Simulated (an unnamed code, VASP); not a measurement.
# HgTe2: VASP beside the unnamed code

The input INCAR:

```
SYSTEM = HgTe2
PREC = Accurate
ENCUT = 600
EDIFF = 1E-7
ISMEAR = 0
SIGMA = 0.1
LREAL = .FALSE.
LASPH = .TRUE.
NELM = 100
ALGO = Normal
ISIF = 3
LWAVE = .FALSE.
LCHARG = .FALSE.
GGA = PE
IBRION = 2
NSW = 90
EDIFFG = -0.04
```

The input KPOINTS:

```
regular mesh
0
G
  4 4 4
  0 0 0
```

File POSCAR:

```
HgTe2
1.0
    4.7940002593      0.0000000000      0.0000000000
    0.0000000000      4.7940002593      0.0000000000
    0.0000000000      0.0000000000      7.3146932815
Hg Te
2 4
Direct
    0.0000000000      0.5000000000      0.7000000000
    0.5000000000      0.0000000000      0.3000000000
    0.0000000000      0.0000000000      0.0000000000
    0.5000000000      0.5000000000      0.0000000000
    0.0000000000      0.5000000000      0.2700000000
    0.5000000000      0.0000000000      0.7300000000
```

Input for the unnamed code:

```yaml
crystal:
  lattice:
    - [4.7940002593, 0.0, 0.0]
    - [0.0, 4.7940002593, 0.0]
    - [0.0, 0.0, 7.3146932815]
  atoms:
    - { symbol: Hg, position: [0.0, 0.5, 0.7] }
    - { symbol: Hg, position: [0.5, 0.0, 0.3] }
    - { symbol: Te, position: [0.0, 0.0, 0.0] }
    - { symbol: Te, position: [0.5, 0.5, 0.0] }
    - { symbol: Te, position: [0.0, 0.5, 0.27] }
    - { symbol: Te, position: [0.5, 0.0, 0.73] }
basis:
  ecutwfc: 420
kpoints:
  mp_grid: { grid: [4, 4, 4] }
hamiltonian:
  xc: pbe
scf:
  occupations: { method: gaussian, width: 0.1 }
  lower_state_search: "off"
output:
  forces: true
  stress: true
  eigenvalues: true
relax:
  adjacent_minimum: "off"
  f_tol: 0.04
  max_steps: 70
  cell: { stress_tol: 0.4 }
```

Alike in both runs: task relaxation of cell and atoms; functional PBE; k mesh 4 × 4 × 4; occupations gaussian, width 0.1 eV; no spin polarisation.

```csv
,VASP,unnamed code
version,VASP 6.6.1,unnamed code
potentials or method,"VASP PAW PBE potentials, release 64 (Hg, Te), cutoff 600 eV","scalar-relativistic, plane waves, PAW"
valence electrons in the cell,48,104
```

VASP gave:

| Item | Value |
| --- | --- |
| gap on the k mesh at the Fermi level, each at its own relaxed structure (eV) | none |
| relaxed volume (Å³/atom) | 39.25 |
| relaxed cell length with the largest relative difference (Å) | 6.232 |

Estimate the unnamed code's values.

gap on the k mesh at the Fermi level, each at its own relaxed structure (eV): none; relaxed volume (Å³/atom): 36.47; relaxed cell length with the largest relative difference (Å): 8.963.

A gap of «none» marks a metal or a gap that the smearing closes. One of these differences is far larger than is usual between the two programs; its cause wasn't traced. VASP's potentials hold 48 valence electrons a cell and the unnamed code's 104, so a difference there can come from the potentials and not from the codes.

Spin-orbit coupling is off throughout. Noted on VASP's run: the volume moved by over 15 %; too few bands were computed for a metal, which may touch its energy and stress.

Run times:

- unnamed code: 6.9 min of wall time on 1 thread of an Intel Xeon Platinum 8259CL (Skylake/Cascade Lake), started by `dft run input.yaml --threads 1 --pin off --max-ram 2560MiB --backend cpu --events-out ev --progress --plain --runs-dir out`.

Each time is that of a single run on a shared host, so it is rough. The unnamed code's time covers its whole relaxation, of 20 steps. The unnamed code was a development build. These times show the scale of the cost.

A second look at the settings:

The output of the VASP run above holds a warning:

```
Your highest band is occupied at some k-points! Unless you are
performing a calculation for an insulator or semiconductor, without
unoccupied bands, you have included TOO FEW BANDS!! Please increase
the parameter NBANDS in file INCAR to ensure that the highest band [...]
```

With 28 bands the highest one wasn't always empty. A run without an empty band can't tell whether further states should be occupied, and if they should, its results are off.

The run was repeated with this line in the INCAR, and nothing else changed:

```
NBANDS = 40
```

The warning no longer appears.

|  | first run | second run |
| --- | --- | --- |
| relaxed volume per atom (Å³) | 39.25 | 39.14 |
| relaxed length of the third cell vector (Å) | 6.232 | 6.215 |

Here the values hardly move, which could only be known by checking.

Both runs used VASP 6.6.1, the later one in a build with local bug fixes.
